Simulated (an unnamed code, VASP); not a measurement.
# Cross-check of GeF2 between VASP and the unnamed code, part 3 of 3

Wanted: the spread between two codes on one cell, functional and k mesh. The cell is taken from a series of runs on this material, whose earlier steps may have relaxed, scaled, displaced or heated it; both programs get it as it stands.

VASP 6.6.1 and the unnamed code.

So far: The starting structure; VASP: zone-centre phonons, PBE, pair 1; the unnamed code: zone-centre phonons, PBE, pair 1; Differences; VASP: zone-centre phonons, PBE, pair 2; the unnamed code: zone-centre phonons, PBE, pair 2.

## Step 8: unnamed code: zone-centre phonons, PBE, pair 3

Level of this step: the unnamed code beside VASP: Kohn-Sham DFT, plane waves, PBE (unnamed code).

Second derivatives magnify differences that forces hide, and they need a tight electronic threshold.

The cell is taken from a series of runs on this material, whose earlier steps may have relaxed, scaled, displaced or heated it; both programs get it as it stands.

File input.yaml:

```yaml
crystal:
  lattice:
    - [3.5931813012, 0.0, 0.0]
    - [-1.7965906506, 3.0495505615, 0.0]
    - [0.0, 0.0, 27.6]
  atoms:
    - { symbol: Ge, position: [0.0, 0.0, 0.3623188406] }
    - { symbol: F, position: [0.3341817033, 0.6683634066, 0.3986229254] }
    - { symbol: F, position: [0.6658182967, 0.3316365934, 0.3260147558] }
  periodic: [true, true, false]
kpoints:
  mp_grid: { grid: [9, 9, 1] }
hamiltonian:
  xc: pbe
  pseudopotentials: { kind: paw, paw: { folder: soft_1 } }
scf:
  occupations: { method: fixed }
output:
  eigenvalues: true
phonons:
  method: dfpt
```

Started as:

```
$ dft run input.yaml --threads 4 --pin off --max-ram 16384MiB --backend cpu --events-out ev --progress --plain --runs-dir out
```

Numbers of over 12 decimals in the logs are rounded to 6 here.

Output:

```text
[...]
Crystal: 3 atoms, lattice volume = 302.429 Å³
Basis set: ecut = 420 eV, 5849 PW (Γ), exchange–correlation on 60×60×384 points (8 copies of the dense FFT grid, shifted against one another)
Bands: 18, of which v1, the nominal top of the filled ones, is band 14 counted from 1 (13 counted from 0)
Symmetry: 4 space group operations
[...]
k-point 24: bands = [... 10 lower, -10.4581, -9.9148, -9.5961, -7.2187, -2.3490, -1.8867, -0.2702, 1.7851]
  ° read free of the cell's end (the report's vacuum.weakly_bound_levels)
[...]
ASR residual: 8.891e-5 → 0.000e0 eV/Å²; symmetrization residual: 3.129e-6 eV/Å²
[...]
ASR residual per site (eV/Å²): 8.65e-6 8.89e-5 8.79e-5
  Γ frequencies (cm⁻¹): -160.59 -155.44 0.00 0.00 0.00 208.33 215.67 261.74 293.94
[...]
[key lines of the parts left out:]
SCF converged after 11 iterations
Free energy (F): -5911.720019 eV
Fermi energy:    -6.888976 eV
```

Run time: 37 s. Hardware: 4 threads of Arm Neoverse V1, shared host; peak memory 1 GiB.

## Step 9: VASP: zone-centre phonons, PBE, pair 3

The same cell, functional and mesh now go to VASP, with its own data sets.

File INCAR:

```
SYSTEM = GeF2
PREC = Accurate
ENCUT = 600
EDIFF = 1E-08
NELM = 120
ISMEAR = 0
SIGMA = 0.01
LREAL = .FALSE.
ALGO = Normal
GGA = PE
NBANDS = 20
LORBIT = 11
LWAVE = .FALSE.
LCHARG = .FALSE.
ISIF = 2
LDIPOL = .TRUE.
IDIPOL = 3
DIPOL = 0.5 0.5 0.362
LVHAR = .TRUE.
IBRION = 8
LASPH = .TRUE.
GGA_COMPAT = .FALSE.
EFERMI = MIDGAP
NELMDL = -8
KPAR = 2
```

File POSCAR:

```
GeF2
1.0
    3.5931813012      0.0000000000      0.0000000000
   -1.7965906506      3.0495505615      0.0000000000
    0.0000000000      0.0000000000     27.6000000000
Ge F
1 2
Direct
    0.0000000000      0.0000000000      0.3623188406
    0.3341817033      0.6683634066      0.3986229254
    0.6658182967      0.3316365934      0.3260147558
```

File KPOINTS:

```
Automatic mesh
0
Gamma
9 9 1
0 0 0
```

Potentials, in the order of the species: Ge_d and F (PBE family, release 64).

Started as:

```
$ mpirun -np 2 vasp_std
```

Output:

```text
[... set-up lines as in an earlier step ...]
 entering main loop
       N       E                     dE             d eps       ncg     rms          rms(c)
DAV:   1     0.287532590844E+03    0.28753E+03   -0.12915E+04  1064   0.144E+03
DAV:   2     0.338670885772E+02   -0.25367E+03   -0.24362E+03  1392   0.314E+02
DAV:   3    -0.140475536009E+02   -0.47915E+02   -0.47623E+02  1340   0.157E+02
DAV:   4    -0.154421627935E+02   -0.13946E+01   -0.13911E+01  1300   0.349E+01
[...]
DAV:  23    -0.137222788163E+02   -0.41552E-06   -0.63869E-09   876   0.309E-04    0.317E-05
DAV:  24    -0.137222788600E+02   -0.43693E-07   -0.22182E-10  1060   0.361E-04    0.825E-06
DAV:  25    -0.137222788672E+02   -0.72164E-08    0.11946E-10   780   0.926E-05
   1 F= -.13722279E+02 E0= -.13722279E+02  d E =0.000000E+00
 Linear response reoptimize wavefunctions to high precision
DAV:   1    -0.137222788793E+02   -0.12104E-07    0.12199E-10   948   0.527E-05
DAV:   2    -0.137222788794E+02   -0.67303E-10    0.16640E-10   780   0.178E-05
 Linear response DOF=           6
 Linear response progress:
[...]
RMM:  12    -0.531995628272E+00   -0.11561E-06   -0.31943E-09  2005   0.114E-04    0.424E-06
RMM:  13    -0.531995578532E+00    0.49740E-07   -0.51834E-09  2029   0.645E-05    0.297E-06
RMM:  14    -0.531995572848E+00    0.56836E-08    0.51505E-10  2054   0.472E-05    0.170E-06
 first order change of Fermi-energy  -0.64412E-01
 force on displaced ion       2 direction 2 :  -0.000  -1.123  -0.106
 Linear response progress:
  Degree of freedom:   6/  6
       N       E                     dE             d eps       ncg     rms          rms(c)
RMM:   1    -0.573441090478E+00   -0.57344E+00    0.47611E-01  2177   0.443E+00
RMM:   2    -0.551756122885E+00    0.21685E-01   -0.14864E-02  1903   0.978E-01    0.140E-01
RMM:   3    -0.552239095780E+00   -0.48297E-03   -0.17813E-03  1901   0.336E-01    0.723E-02
RMM:   4    -0.552530472469E+00   -0.29138E-03   -0.47513E-04  1998   0.164E-01    0.315E-02
[...]
RMM:  17    -0.553273740989E+00    0.65855E-06   -0.74122E-08  1975   0.140E-04    0.599E-06
RMM:  18    -0.553273538886E+00    0.20210E-06   -0.20454E-08  2110   0.854E-05    0.320E-06
RMM:  19    -0.553273547659E+00   -0.87725E-08   -0.17026E-08  2124   0.406E-05    0.199E-06
 first order change of Fermi-energy  -0.20424E+01
 force on displaced ion       2 direction 3 :  -0.000  -0.145  -6.799
 Linear response finished
```

Hardware: 2 MPI ranks of Intel Xeon 6975P-C (Granite Rapids), shared host.

From OUTCAR (step 9):

```text
  Total        0.1566675      0.4630984     -0.0868472      0.0000000      0.0038709      0.0000000
  in kB        0.8299756      2.4533516     -0.4600894      0.0000000      0.0205066      0.0000000
  external PRESSURE =       0.9410793 kB  Pullay stress =       0.0000000 kB

 POSITION                                       TOTAL-FORCE (eV/Angst)
 -----------------------------------------------------------------------------------
      0.00000      0.00000     10.00000         0.000000     -0.000000      0.000000
     -0.00000      2.03821     11.00199        -0.000000      0.001791      0.008293
      1.79659      1.01134      8.99801         0.000000     -0.001791     -0.008293
 -----------------------------------------------------------------------------------
    total drift:                               -0.000010      0.000009      0.000260

[... 1 part as in an earlier step ...]

[... 1 further part left out ...]
```

## Step 10: Comparison

Compared:

```tsv
quantity	unnamed code	VASP	difference
frequency 3 of the sorted lists (cm⁻¹)	0.0	-133.0	+133.0
```

That frequency is where the two lists differ most. Here are all the zone-centre modes by rising frequency (cm⁻¹; imaginary ones negative). Three are rigid translations and should lie at zero:

```tsv
program	modes
unnamed code	-160.6, -155.4, 0.0, 0.0, 0.0, 208.3, 215.7, 261.7, 293.9
VASP	-154.7, -148.1, -133.0, 1.6, 2.3, 208.2, 216.3, 264.1, 370.1
```

Not compared: the zone-centre modes one by one (VASP has an acoustic mode far from zero). Where the cell holds vacuum, a pressure given here is an average over it and none of the material.

## Step 11: Results

```json
{
  "difference in frequency 3 of the sorted lists (zone-centre phonons, PBE, pair 1)": "133 cm⁻¹",
  "difference in frequency 3 of the sorted lists (zone-centre phonons, PBE, pair 2)": "133 cm⁻¹",
  "difference in frequency 3 of the sorted lists (zone-centre phonons, PBE, pair 3)": "133 cm⁻¹"
}
```

In words: The difference in frequency 3 of the sorted lists is 133 cm⁻¹ (zone-centre phonons, PBE, pair 1). What causes the difference of the zone-centre phonons, PBE, pair 1 pair stays open here. What causes the difference of the zone-centre phonons, PBE, pair 2 pair stays open here. What causes the difference of the zone-centre phonons, PBE, pair 3 pair stays open here. 1 further pair of this series is not shown here. Such differences can come from data sets, numerical settings and the points named under the comparisons, not from the functional's error against experiment.

## A fault in the set-up: the dipole correction in a response run

Steps 2 and 5, named below, aren't in this part.

The input of VASP's phonon run in step 9 combines linear response (IBRION = 8) with the dipole correction (LDIPOL). VASP doesn't warn of that, but in this version the combination can spoil the modes that move atoms along the normal. The modes show it: a free slab can be moved in any direction at no cost, so three of them must be zero, yet only two lie within 10 cm⁻¹ of zero.

The rerun leaves the dipole correction out. Changes to INCAR:

```diff
-LDIPOL = .TRUE.
-IDIPOL = 3
-DIPOL = 0.5 0.5 0.362
-LVHAR = .TRUE.
-KPAR = 2
+KPAR = 8
```

KPAR shares the k points among the ranks. The runs side by side:

| run | LDIPOL |
| --- | --- |
| first run | on |
| rerun | off |
| finite displacements | on |

The modes in cm⁻¹, with imaginary ones negative and each column sorted, so that a row need not be the same vibration throughout:

| no. | first run | rerun | finite displacements | unnamed code, unchanged |
| --- | --- | --- | --- | --- |
| 1 | -154.7 | -154.7 | -154.3 | -160.6 |
| 2 | -148.1 | -148.1 | -148.3 | -155.4 |
| 3 | -133.0 | -0.5 | -0.2 | 0.0 |
| 4 | 1.6 | 1.6 | 1.0 | 0.0 |
| 5 | 2.3 | 2.3 | 1.3 | 0.0 |
| 6 | 208.2 | 208.2 | 209.3 | 208.3 |
| 7 | 216.3 | 216.3 | 216.7 | 215.7 |
| 8 | 264.1 | 262.9 | 262.4 | 261.7 |
| 9 | 370.1 | 290.0 | 294.5 | 293.9 |

Finite displacements (IBRION = 6) are an independent check, and do work with the dipole correction. Row by row, the rerun and that check differ by at most 4.6 cm⁻¹. Differences are taken before rounding. The first run was on 2 MPI ranks of Intel Xeon 6975P-C (Granite Rapids), shared host. The new runs used another build of VASP 6.6.1, on 8 MPI ranks of AMD EPYC (Zen 4) in a virtual machine, shared host.

Other runs of this study shared this setting, and were rerun too (modes are numbered from the lowest):

| run | quantity | first | rerun |
| --- | --- | --- | --- |
| PBE phonon run, first cell vector 3.557 Å (step 2) | mode 3 (cm⁻¹) | -133.1 | -0.9 |
|  | mode 9 (cm⁻¹) | 370.2 | 290.2 |
| PBE phonon run, first cell vector 3.521 Å (step 5) | mode 3 (cm⁻¹) | -133.1 | -0.7 |
|  | mode 9 (cm⁻¹) | 370.2 | 290.1 |

Row by row, the first run and the rerun differ most at no. 3 (-133.0 against -0.5 cm⁻¹) and no. 9 (370.1 against 290.0 cm⁻¹). Row by row, the rerun and the unnamed code differ most at no. 1 (-154.7 against -160.6 cm⁻¹) and no. 2 (-148.1 against -155.4 cm⁻¹). These values supersede the first ones. Other numbers and conclusions above still rest on the first settings, and may be off too.

[Lines on the potential files, build, host, timing and source positions are cut from VASP's logs without a mark.]

[Logs are printed without paths, hosts, clocks, repeated set-up lines and the standing remarks that a program may print on its own settings, such as how far it seeks lower states.]

[Hosts, paths, dates, database ids (printed as entryN), source tags and the programs' standing remarks are cut or masked in the printed files.]

[VASP runs that did not converge can be left out without a line of their own.]
